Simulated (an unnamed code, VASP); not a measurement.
# Mg16SO15: VASP beside the unnamed code

Aim: how closely do two programs agree when they are given the same cell, functional and k mesh? The cell is taken from a series of runs on this material, whose earlier steps may have relaxed or scaled it; both programs get it as it stands.

Main program and level: unnamed code; plane waves, with VASP 6.6.1 beside it; G0W0 gap at PBE.

### Step 1. Set-up

The cell holds 32 atoms: 16 Mg, 1 S and 15 O. Its edges and angles: a = 7.304 Å, b = 7.304 Å, c = 7.304 Å, α = 109.5°, β = 109.5°, γ = 109.5°. It derives from MgO. Nearest the centre at fractional (0.500, 0.500, 0.500): S17 at 0.00 Å, Mg2 at 2.26 Å, Mg6 at 2.26 Å, Mg4 at 2.26 Å, Mg13 at 2.26 Å, Mg16 at 2.26 Å, Mg5 at 2.26 Å, O21 at 3.03 Å.

### Step 2. The unnamed code: G0W0 gap, PBE

The unnamed code runs on its PAW soft_1 files.

Quasiparticle shifts depend on high empty states and on the cores, so they are the hardest test of two PAW sets.

Input file input.yaml:

```yaml
crystal:
  lattice:
    - [-4.217, 4.217, 4.217]
    - [4.217, -4.217, 4.217]
    - [4.217, 4.217, -4.217]
  atoms:
    - { symbol: Mg, position: [0.0, 0.0, 0.0] }
    - { symbol: Mg, position: [0.2318341769, 0.2318341769, 0.5] }
    - { symbol: Mg, position: [0.5, 0.5, 0.0] }
    - { symbol: Mg, position: [0.7681658231, 0.7681658231, 0.5] }
    - { symbol: Mg, position: [0.2318341769, 0.5, 0.2318341769] }
    - { symbol: Mg, position: [0.5, 0.7681658231, 0.7681658231] }
    - { symbol: Mg, position: [0.75, 0.0, 0.25] }
    - { symbol: Mg, position: [0.0, 0.25, 0.75] }
    - { symbol: Mg, position: [0.5, 0.0, 0.5] }
    - { symbol: Mg, position: [0.75, 0.25, 0.0] }
    - { symbol: Mg, position: [0.0, 0.5, 0.5] }
    - { symbol: Mg, position: [0.25, 0.75, 0.0] }
    - { symbol: Mg, position: [0.7681658231, 0.5, 0.7681658231] }
    - { symbol: Mg, position: [0.0, 0.75, 0.25] }
    - { symbol: Mg, position: [0.25, 0.0, 0.75] }
    - { symbol: Mg, position: [0.5, 0.2318341769, 0.2318341769] }
    - { symbol: S, position: [0.5, 0.5, 0.5] }
    - { symbol: O, position: [0.7539219888, 0.7539219888, 0.0078439776] }
    - { symbol: O, position: [0.0, 0.0, 0.5] }
    - { symbol: O, position: [0.2460780112, 0.2460780112, -0.0078439776] }
    - { symbol: O, position: [0.7539219888, 0.0078439776, 0.7539219888] }
    - { symbol: O, position: [-0.0078439776, 0.2460780112, 0.2460780112] }
    - { symbol: O, position: [0.2460780112, 0.5, 0.7539219888] }
    - { symbol: O, position: [0.5, 0.7539219888, 0.2460780112] }
    - { symbol: O, position: [0.0, 0.5, 0.0] }
    - { symbol: O, position: [0.2460780112, 0.7539219888, 0.5] }
    - { symbol: O, position: [0.5, 0.0, 0.0] }
    - { symbol: O, position: [0.7539219888, 0.2460780112, 0.5] }
    - { symbol: O, position: [0.2460780112, -0.0078439776, 0.2460780112] }
    - { symbol: O, position: [0.5, 0.2460780112, 0.7539219888] }
    - { symbol: O, position: [0.7539219888, 0.5, 0.2460780112] }
    - { symbol: O, position: [0.0078439776, 0.7539219888, 0.7539219888] }
kpoints:
  mp_grid: { grid: [2, 2, 2] }
hamiltonian:
  xc: pbe
  pseudopotentials: { kind: paw, paw: { folder: soft_1 } }
scf:
  occupations: { method: fixed }
gw:
  n_empty_bands: 316
  ecut_chi: 85.0
  qp_bands: [v5, c5]
  screening: { model: contour_deformation }
```

The run is started by

```
dft run input.yaml --threads 4 --pin off --max-ram 17510MiB --backend cpu --events-out ev --progress --plain --runs-dir out
```

Numbers of over 12 decimals in the logs are rounded to 6 here.

Output:

```text
Engine: dft, aarch64-unknown-linux-gnu
Pseudopotentials: kind: paw
Pseudopotential: Mg, paw, valence charge 10, recommended cutoff 420 eV (normal), soft_1/Mg.paw
Pseudopotential: S, paw, valence charge 6, recommended cutoff 420 eV (normal), soft_1/S.paw
Pseudopotential: O, paw, valence charge 6, recommended cutoff 420 eV (normal), soft_1/O.paw
Functional definition: PBE
  parameter kappa = 0.804
  parameter beta = 0.066725
  exchange = pbe_x(kappa = kappa, mu = beta*pi^2/3)
  correlation = pbe_c(beta = beta)
Crystal: 32 atoms, lattice volume = 299.965 Å³
Basis set: ecut = 420 eV, 5895 PW (Γ)
Bands: 160, of which v1, the nominal top of the filled ones, is band 128 counted from 1 (127 counted from 0)
Symmetry: 48 space group operations
Space group: Im-3m (ITA 229), of the structure as read, at distance tolerance 6.7e-5 Å
k-points: 3 of 8
Non-local potential: Mg, projectors of the file, l = 0: 3, l = 1: 2, l = 2: 1
Non-local potential: S, projectors of the file, l = 0: 2, l = 1: 2, l = 2: 1
Non-local potential: O, projectors of the file, l = 0: 2, l = 1: 2, l = 2: 1
PAW form: soft (Blöchl's): semilocal exchange-correlation on the pseudo side does not see the compensation charge
PAW one-centre angular grid: Mg, 110 points (default); XC on 64 Gauss nodes
PAW one-centre angular grid: S, 110 points (default); XC on 64 Gauss nodes
PAW one-centre angular grid: O, 110 points (default); XC on 64 Gauss nodes
Initial density: superposition of atomic densities (chi_scale 0.1, normalization cell, long waves kept (reshape's long-wave potential 0.07 eV rms))
Initial wavefunctions: pseudopotential atomic-orbital guess
Functional: x = pbe(κ = 0.804, μ = 0.219515), c = pbe(β = 0.066725)
SCF iter   1: F=—  HF=-40237.674982 eV  |F-HF|=—  |Δ(HF+E_count)|=         —  Δρ=7.10e-2  dr2=9.31e0  ethr=3.10e-3  ⟨swp⟩=5.0  Hψ=1735  notcnv=0  defer=79
preconditioner: auto → Resta (q_TF=auto, 2.657 Å⁻¹)  ε∞=3.5  [insulator: Δε(μ)=4.575 eV  Ē_g=15.439 eV  n_scr=86 (ndim 8)  ℏωp=24.3 eV  f_vac=0.000  ε∞_Penn≈3.5]
SCF iter   2: F=—  HF=-40236.973971 eV  |F-HF|=—  |Δ(HF+E_count)|=   7.01e-1  Δρ=3.60e-2  dr2=2.73e0  ethr=3.10e-3  ⟨swp⟩=2.7  Hψ=796  notcnv=0  defer=78
SCF iter   3: F=—  HF=-40237.544305 eV  |F-HF|=—  |Δ(HF+E_count)|=   5.70e-1  Δρ=9.82e-3  dr2=1.71e-1  ethr=1.07e-3  ⟨swp⟩=2.7  Hψ=767  notcnv=0  defer=83
SCF iter   4: F=—  HF=-40237.580983 eV  |F-HF|=—  |Δ(HF+E_count)|=   3.67e-2  Δρ=4.14e-3  dr2=4.27e-2  ethr=6.68e-5  ⟨swp⟩=2.0  Hψ=703  notcnv=0  defer=87
SCF iter   5: F=—  HF=-40237.579351 eV  |F-HF|=—  |Δ(HF+E_count)|=   1.63e-3  Δρ=7.97e-4  dr2=1.21e-3  ethr=1.67e-5  ⟨swp⟩=2.0  Hψ=595  notcnv=0  defer=87
SCF iter   6: F=—  HF=-40237.580786 eV  |F-HF|=—  |Δ(HF+E_count)|=   1.43e-3  Δρ=4.83e-4  dr2=4.48e-4  ethr=4.74e-7  ⟨swp⟩=2.7  Hψ=611  notcnv=0  defer=87
SCF iter   7: F=—  HF=-40237.580729 eV  |F-HF|=—  |Δ(HF+E_count)|=   5.66e-5  Δρ=6.43e-5  dr2=6.83e-6  ethr=1.75e-7  ⟨swp⟩=2.0  Hψ=600  notcnv=0  defer=80
SCF iter   8: F=—  HF=-40237.580737 eV  |F-HF|=—  |Δ(HF+E_count)|=   8.14e-6  Δρ=1.21e-5  dr2=2.97e-7  ethr=2.67e-9  ⟨swp⟩=4.0  Hψ=1008  notcnv=0  defer=75
SCF iter   9: F=-40237.580737 eV  HF=-40237.580737 eV  |F-HF|=8.29e-10  |Δ(HF+E_count)|=   1.68e-7  Δρ=2.04e-6  dr2=1.16e-8  ethr=3.91e-11  ⟨swp⟩=13.3  Hψ=2697  notcnv=0
SCF 1 converged in 9 iterations: F = -40237.580737 eV  dr2 = 1.16e-8
  greatest PAW one-centre occupation: 1.000 electrons in one spin orbital (limit 2), on the Mg atom at site 15 (counted from 0), in its partial waves of l = 0
NSCF: frozen V_eff on 3 k-points
G₀W₀ screening: q 1/3
[... further progress lines ...]
NSCF: frozen V_eff on 1 k-points
SCF converged after 9 iterations
Free energy (F): -40237.580737 eV
Harris-Foulkes:  -40237.580737 eV  (|F-HF|=8.29e-10)
Internal energy: -40237.580737 eV  (E = F + TS)
E sigma→0 (E₀):  -40237.580737 eV
Fermi energy:    8.790759 eV
--- Per-component energies (eV) ---
  E_band       = -4604.237857
  E_kinetic    = 3852.564295
  E_local      = -27032.017558  (includes V_loc(G=0)·N_el)
  E_nonlocal   = 3934.670867
  E_hartree    = 9019.408960
  E_xc         = -1634.782319
  E_vxc        = -2064.046502  (∫ρ·V_xc dr)
  E_paw        = -7857.742715  (= ΣΔE_a)
  E_vpaw       = -1334.236151  (= ΣTr[D̂ρ^β])
  E_aug_tail   = 0.010126  (compensation charges beyond the density's cutoff)
  E_ewald      = -20519.692394
  E_smearing   = -0.000000  (= −TS)
  E_closure    = 0.000000  (closes the sum)
  Σ components = -40237.580737   (vs F -40237.580737, Δ=0.00e0)
--- Band table (eV) ---
  k-point 0: bands = [... 124 lower, 7.9991, 8.7908, 8.7908, 8.7908, 13.4485, 16.7140, 16.7140, 16.7140, ... 28 higher]
  k-point 1: bands = [... 124 lower, 8.1477, 8.3970, 8.4667, 8.7091, 15.3170, 15.3610, 16.2675, 16.6768, ... 28 higher]
  k-point 2: bands = [... 124 lower, 7.8259, 8.4976, 8.4976, 8.4976, 15.8766, 15.8766, 15.8766, 16.2610, ... 28 higher]
--- G₀W₀: contour deformation, 6 samples at zero and on the imaginary axis and 2 off it, 8 q-points, 316 empty bands' worth ---
  eigenvalues of the whole cell's RPA ε∞ on this k-mesh (on a slab, of 1 + 4πα/V) = 3.2153, 3.2153, 3.2153; static W/v taken at q = 0 is 0.311012
    ik  band        ε_KS         Σx   Σc(E_QP)       V_xc       Z   E_QP_lin       E_QP  E_QP is
     0   124      7.9991   -25.1361     4.4376   -19.7463  0.7943     7.0384     7.0469  root
     0   125      7.9991   -25.1361     4.4376   -19.7463  0.7943     7.0384     7.0469  root
     0   126      8.7908   -24.1831     3.9257   -19.3808  0.8002     7.9076     7.9142  root
     0   127      8.7908   -24.1831     3.9257   -19.3808  0.8002     7.9076     7.9142  root
     0   128      8.7908   -24.1831     3.9257   -19.3808  0.8002     7.9076     7.9142  root
     0   129     13.4485   -10.0274    -3.5551   -14.9026  0.8464    14.7795    14.7685  root
     0   130     16.7140    -6.1186    -3.7959   -11.2094  0.8443    18.0210    18.0088  root
     0   131     16.7140    -6.1186    -3.7959   -11.2094  0.8443    18.0210    18.0088  root
     0   132     16.7140    -6.1186    -3.7959   -11.2094  0.8443    18.0210    18.0088  root
     0   133     16.9983    -7.9386    -3.9967   -13.5103  0.8431    18.5921    18.5733  root
     1   124      7.8963   -25.8578     4.7611   -20.1336  0.7906     6.9240     6.9332  root
     1   125      8.1477   -26.2253     4.7423   -20.5911  0.7917     7.2482     7.2558  root
     1   126      8.3970   -22.6657     3.5761   -18.0960  0.8027     7.3949     7.4034  root
     1   127      8.4667   -22.9028     3.6570   -18.2654  0.8020     7.4780     7.4863  root
     1   128      8.7091   -23.8945     3.8850   -19.1118  0.8003     7.8044     7.8113  root
     1   129     15.3170   -10.8932    -3.5750   -16.0387  0.8354    16.9052    16.8875  root
     1   130     15.3610   -10.6755    -3.5810   -15.8209  0.8358    16.9430    16.9254  root
     1   131     16.2675    -8.8922    -3.7449   -14.1332  0.8373    17.7805    17.7636  root
     1   132     16.6768    -8.9916    -3.8832   -14.4155  0.8370    18.2364    18.2176  root
     1   133     16.7480    -8.5905    -3.8239   -13.9202  0.8364    18.2715    18.2538  root
     2   124      7.8259   -25.8338     4.8261   -20.0368  0.7889     6.8456     6.8550  root
     2   125      7.8259   -25.8338     4.8261   -20.0368  0.7889     6.8456     6.8550  root
     2   126      8.4976   -22.8555     3.6095   -18.2683  0.8026     7.5118     7.5199  root
     2   127      8.4976   -22.8555     3.6095   -18.2683  0.8026     7.5118     7.5199  root
     2   128      8.4976   -22.8555     3.6095   -18.2683  0.8026     7.5118     7.5199  root
     2   129     15.8766    -7.3017    -3.8073   -12.3664  0.8466    17.1451    17.1340  root
     2   130     15.8766    -7.3017    -3.8073   -12.3664  0.8466    17.1451    17.1340  root
     2   131     15.8766    -7.3017    -3.8073   -12.3664  0.8466    17.1451    17.1340  root
     2   132     16.2610   -10.7358    -3.7260   -16.2026  0.8311    18.0255    18.0017  root
     2   133     16.2610   -10.7358    -3.7260   -16.2026  0.8311    18.0255    18.0017  root
```

It took 89 s on 4 threads of Arm Neoverse V2, shared host; peak memory 1.9 GiB.

### Step 3. VASP: G0W0 gap, PBE

The same cell, functional and mesh now go to VASP, with its own data sets and cutoff.

Lines of VASP's logs that name or quote its potential files are left out.

Input file INCAR:

```
SYSTEM = Mg16SO15
PREC = Accurate
ENCUT = 460
ISMEAR = 0
SIGMA = 0.01
LREAL = Auto
GGA = PE
NBANDS = 444
ALGO = EVGW0
NELMGW = 1
ENCUTGW = 85
NOMEGA = 64
PRECFOCK = Fast
NBANDSGW = 136
LWAVE = .FALSE.
LCHARG = .FALSE.
```

Input file POSCAR:

```
Mg16SO15
1.0
   -4.2170000000      4.2170000000      4.2170000000
    4.2170000000     -4.2170000000      4.2170000000
    4.2170000000      4.2170000000     -4.2170000000
Mg S O
16 1 15
Direct
    0.0000000000      0.0000000000      0.0000000000
    0.2318341769      0.2318341769      0.5000000000
    0.5000000000      0.5000000000      0.0000000000
    0.7681658231      0.7681658231      0.5000000000
    0.2318341769      0.5000000000      0.2318341769
    0.5000000000      0.7681658231      0.7681658231
    0.7500000000      0.0000000000      0.2500000000
    0.0000000000      0.2500000000      0.7500000000
    0.5000000000      0.0000000000      0.5000000000
    0.7500000000      0.2500000000      0.0000000000
    0.0000000000      0.5000000000      0.5000000000
    0.2500000000      0.7500000000      0.0000000000
    0.7681658231      0.5000000000      0.7681658231
    0.0000000000      0.7500000000      0.2500000000
    0.2500000000      0.0000000000      0.7500000000
    0.5000000000      0.2318341769      0.2318341769
    0.5000000000      0.5000000000      0.5000000000
    0.7539219888      0.7539219888      0.0078439776
    0.0000000000      0.0000000000      0.5000000000
    0.2460780112      0.2460780112      0.9921560224
    0.7539219888      0.0078439776      0.7539219888
    0.9921560224      0.2460780112      0.2460780112
    0.2460780112      0.5000000000      0.7539219888
    0.5000000000      0.7539219888      0.2460780112
    0.0000000000      0.5000000000      0.0000000000
    0.2460780112      0.7539219888      0.5000000000
    0.5000000000      0.0000000000      0.0000000000
    0.7539219888      0.2460780112      0.5000000000
    0.2460780112      0.9921560224      0.2460780112
    0.5000000000      0.2460780112      0.7539219888
    0.7539219888      0.5000000000      0.2460780112
    0.0078439776      0.7539219888      0.7539219888
```

Input file KPOINTS:

```
Automatic mesh
0
Gamma
2 2 2
0 0 0
```

Potentials, in the order of the species: Mg_sv_GW, S_GW and O_GW (PBE family, release 64).

The run is started by

```
export OMP_NUM_THREADS=3
mpirun -np 1 vasp_std
```

Output:

```text
[banner, memory and clock lines left out]
running    1 mpi-ranks, on    1 nodes
[...]
Offloading initialized ...    1 GPUs detected
[...]
|                                                                             |
|           W    W    AA    RRRRR   N    N  II  N    N   GGGG   !!!           |
|           W    W   A  A   R    R  NN   N  II  NN   N  G    G  !!!           |
|           W    W  A    A  R    R  N N  N  II  N N  N  G       !!!           |
|           W WW W  AAAAAA  RRRRR   N  N N  II  N  N N  G  GGG   !            |
|           WW  WW  A    A  R   R   N   NN  II  N   NN  G    G                |
|           W    W  A    A  R    R  N    N  II  N    N   GGGG   !!!           |
|                                                                             |
|     The default for ENCUTGWSOFT is different in this version of VASP.       |
|     please manually set ENCUTGWSOFT =85 in the INCAR file.                  |
|                                                                             |

[...]
169.308    0.000  185.457    0.000  205.291    0.000  230.221    0.000
 responsefunction array rank=     555
 LDA part: xc-table for (Slater+PW92), standard interpolation

 allocating  64 responsefunctions rank=   555
 shmem allocating  64 responsefunctions rank=   555
 response function shared by NCSHMEM nodes    1
 Doing            64  frequencies on each core in blocks of            64
NQ=   1    0.0000    0.0000    0.0000,
|.........|.........|.........|.........|.........|.........|.........|.........
 performed       1009000 updates of chi_q(r,r)
 total number of BLAS operations       2487.54 Gflops
NQ=   2    0.5000    0.0000    0.0000,
|.........|.........|.........|.........|.........|.........|.........|.........
 performed       2380000 updates of chi_q(r,r)
 total number of BLAS operations       5546.97 Gflops
NQ=   3    0.5000    0.5000    0.5000,
|.........|.........|.........|.........|.........|.........|.........|.........
 performed       3389000 updates of chi_q(r,r)
 total number of BLAS operations       7485.97 Gflops
 resolving degeneracies of screened two electron integrals

 calculate QP shifts <psi_nk| G(iteration)W_0 |psi_nk>: iteration 1
 entering main loop
[key lines of the parts left out:]
E-fermi :   6.8354
```

From OUTCAR (step 3):

```text
 QP shifts <psi_nk| G(iteration)W_0 |psi_nk>: iteration 1
 for sc-GW calculations column KS-energies equals QP-energies in previous step
 and V_xc(KS)=  KS-energies - (<T + V_ion + V_H > + <T+V_H+V_ion>^1  + <V_x>^1)
 k-point   1 :       0.0000    0.0000    0.0000
  band No.  KS-energies  QP-energies   sigma(KS)   V_xc(KS)     V^pw_x(r,r')   Z            occupation Imag(sigma)
    ...
    125       3.7149       2.7487     -19.8316     -18.6092     -23.9910       0.7904       2.0000       0.2577
    126       4.5098       3.6254     -19.0862     -17.9785     -22.7766       0.7984       2.0000       0.2291
    127       4.5098       3.6254     -19.0862     -17.9785     -22.7766       0.7984       2.0000       0.2291
    128       4.5098       3.6254     -19.0862     -17.9785     -22.7766       0.7984       2.0000       0.2291
    129       9.1609      10.5258     -11.8534     -13.4756      -8.5900       0.8414       0.0000      -0.1634
    130      12.4226      13.7674      -9.2350     -10.8401      -5.7308       0.8378       0.0000      -0.1847
    131      12.4226      13.7674      -9.2350     -10.8401      -5.7308       0.8378       0.0000      -0.1847
    132      12.4226      13.7674      -9.2350     -10.8401      -5.7308       0.8378       0.0000      -0.1847
    ...

[... 3 further parts left out ...]
[key lines of the parts left out:]
E-fermi :   6.8354
```

### Step 4. Comparison

Known differences besides the PAW data sets themselves: fixed occupations in the unnamed code, narrow Gaussian smearing in VASP; the cutoff is 420 eV in the unnamed code and 460 eV in VASP (PREC = Accurate, projectors in real space); VASP leaves aspherical gradient terms in its spheres out (LASPH is not set), the unnamed code keeps them; the unnamed code integrates over frequency by contour deformation, VASP on a grid of NOMEGA points. Total energies have different zeros and are not compared.

Both answers:

```tsv
quantity	unnamed code	VASP	difference
G0W0 gap on the mesh (eV)	6.85	6.90	-0.05
PBE gap under it (eV)	4.66	4.65	+0.01
```

### Step 5. Summary of results

```yaml
difference_in_g0w0_gap_on_the_mesh_g0w0_gap_pbe: -0.046 eV
```

The difference in G0W0 gap on the mesh is -0.046 eV (G0W0 gap, PBE), within the 0.15 eV picked in this series as the mark of a large difference. Differences of this kind measure data sets and numerical settings, not the functional's error against experiment.

### A fault in the set-up: too few frequencies

One setting of VASP's run of step 3 needs a second look, although the log doesn't warn of it: the frequency grid. The input set NOMEGA = 64 and nothing else about the grid, which reaches 230 eV with a spacing of 1.70 eV near 10 eV. A coarse grid also brings a wide broadening, because the default CSHIFT goes as OMEGAMAX/NOMEGA, and that shifts the quasiparticle levels.

The cure is more frequencies, with the end of the grid's dense part (OMEGAMAX) set by hand. CSHIFT is fixed as well, or the broadening would change with every grid. After a fresh ground state and empty bands, the GW step runs with these changes:

```diff
-NOMEGA = 64
+NOMEGA = 384
+MAXMEM = 1400
+OMEGAMAX = 30
+CSHIFT = 0.2
```

MAXMEM only caps each rank's memory. Started by `mpirun -np 12 vasp_std`, it gives these band edges in OUTCAR:

```text
 k-point   1 :       0.0000    0.0000    0.0000
  band No.  KS-energies  QP-energies   sigma(KS)   V_xc(KS)     V^pw_x(r,r')   Z            occupation Imag(sigma)
    ...
    128       4.5098       3.6481     -19.0579     -17.9786     -22.7767       0.7984       2.0000       0.0355
    129       9.1609      10.4929     -11.8986     -13.4755      -8.5900       0.8447       0.0000      -0.0270
```

All runs of the test:

| run | NOMEGA | OMEGAMAX (eV) | CSHIFT (eV) | spacing near 10 eV (eV) | gap (eV) |
| --- | --- | --- | --- | --- | --- |
| first run | 64 | default | default | 1.70 | 6.900 |
| the same again | 64 | default | default | 1.70 | 6.900 |
| test | 192 | 30 | 0.4 | 0.30 | 6.851 |
| test | 192 | 30 | 0.2 | 0.30 | 6.846 |
| rerun | 384 | 30 | 0.2 | 0.15 | 6.845 |

Doubling the grid from 192 to 384 points moves the gap by 1 meV. Halving the broadening from 0.4 to 0.2 eV moves it by 5 meV. The rerun is thus converged in the frequency integration to about 0.02 eV. The first run was on 1 × NVIDIA H100 80GB HBM3 (shared with other runs) with 1 MPI rank × 3 threads of AMD EPYC 7R13 (Zen 3), shared host. The new runs used another build of VASP 6.6.1, on 12 MPI ranks of AMD EPYC (Zen 3) in a virtual machine, shared host.

The quasiparticle gap on this mesh is 6.84 eV, not 6.90 eV: the first grid put it 0.06 eV too high. The GW correction to the starting gap is +2.19 eV in place of +2.25 eV. Any other number that rests on VASP's first quasiparticle levels is still that of the coarse grid. The reruns keep the bands, response cutoff and k mesh of the first, so they say nothing about convergence in those.

Beside the unnamed code, whose run is unchanged:

| quantity (eV) | unnamed code | VASP, first | VASP, rerun | difference, first | difference, rerun |
| --- | --- | --- | --- | --- | --- |
| G0W0 gap | 6.85 | 6.90 | 6.84 | -0.05 | +0.01 |

The two programs' G0W0 gaps were 0.05 eV apart, and now are 0.01 eV apart. Most of the first difference came from VASP's frequency grid.

[Lines on the potential files, build, host, timing and source positions are cut from VASP's logs without a mark.]

[Logs are printed without paths, hosts, clocks, repeated set-up lines and the standing remarks that a program may print on its own settings, such as how far it seeks lower states.]

[Hosts, paths, dates, database ids (printed as entryN), source tags and the programs' standing remarks are cut or masked in the printed files.]
